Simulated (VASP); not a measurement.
**WS2: G0W0 quasiparticle levels with LDA**

The system is WS2.

```
W S
1.0
     1.58589    0.91561    6.23748
    -1.58589    0.91561    6.23748
     0.00000   -1.83122    6.23748
W S
1 2
Direct
  0.00067 0.00067 0.00067
  0.25056 0.25056 0.25056
  0.41748 0.41748 0.41748
```

```json
{
  "Program": "VASP 6.6.1",
  "Task": "G0W0 quasiparticle levels",
  "Functional": "LDA",
  "Potentials or basis": "VASP PAW LDA potentials, release 64 (W_sv_GW, S_GW)",
  "Cutoff": "500 eV",
  "k mesh": "4 × 4 × 4",
  "Occupations": "gaussian, width 0.01 eV",
  "Spin": "no spin polarisation",
  "Dipole correction": "no",
  "GW scheme": "G0W0",
  "GW iterations": "1",
  "Cutoff of the response function": "80",
  "Frequency points": "48",
  "Empty bands": "60",
  "Further INCAR settings": "ALGO = EVGW0; EDIFF = 1e-08; NBANDS = 73"
}
```

```json
{
 "Quasiparticle gap": "1.95 eV",
 "Least direct quasiparticle gap": "3.04 eV",
 "Band gap of the starting levels on the mesh": "1.33 eV",
 "Least direct gap of the starting levels on the mesh": "2.27 eV"
}
```

Run time: 15 min on 1 thread of Intel(R) Xeon(R) Platinum 8375C CPU @ 2.90GHz (Ice Lake) (shared host), peak memory 0.72 GiB.

Caveat: the k points lie up to 0.58 Å⁻¹ apart; screening cutoff and mesh are small and nothing is extrapolated, so the quasiparticle values aren't converged; spin-orbit coupling is left out, which moves the levels of the heavy elements.

Checking the settings:

There is a warning in the output of the VASP run above:

```
Automatic setting of frequency mesh for GW failed. Frequency mesh
properly not suitable for determining QP energies. Consider
increasing number of kpoints.
```

The frequency grid, with NOMEGA = 48 and OMEGAMAX left to VASP, is too coarse for a Kohn–Sham gap of 1.33 eV. By default VASP stretches the grid to reach the deepest valence level, and W_sv_GW holds deep semicore states, so few points are left for the transitions near the gap. The warning speaks of k-points, but it appears when OMEGAMAX/NOMEGA is more than about half the Kohn–Sham gap, and a denser frequency grid ends it on the same k mesh.

So the calculation was run again with these lines in the INCAR, all else as before:

```
NOMEGA = 96
OMEGAMAX = 30
```

The warning no longer appears. A third run, with NOMEGA = 192, tests whether that is enough.

|  | first run | second run | third run |
| --- | --- | --- | --- |
| quasiparticle gap (eV) | 1.95 | 1.79 | 1.79 |
| least direct quasiparticle gap (eV) | 3.04 | 2.86 | 2.85 |

The coarse grid made the gap 0.16 eV too wide. Refining further doesn't move it, so about 1.79 eV is the value to keep from these settings. The k mesh, the bands and the response cutoff are unchanged, so this says nothing about their convergence.

All runs used VASP 6.6.1, the later ones in a build with local bug fixes that don't change this comparison. The second took 12 min on one core of an Intel Xeon 6975P-C, on a shared host.

The run was launched with:

```sh
cat potpaw_LDA.64/W_sv_GW/POTCAR potpaw_LDA.64/S_GW/POTCAR > POTCAR
cp INCAR.step1 INCAR
mpirun -np 1 vasp_std > vasp.out
cp INCAR.step2 INCAR
mpirun -np 1 vasp_std > vasp.out
cp INCAR.step3 INCAR
mpirun -np 1 vasp_std > vasp.out
```
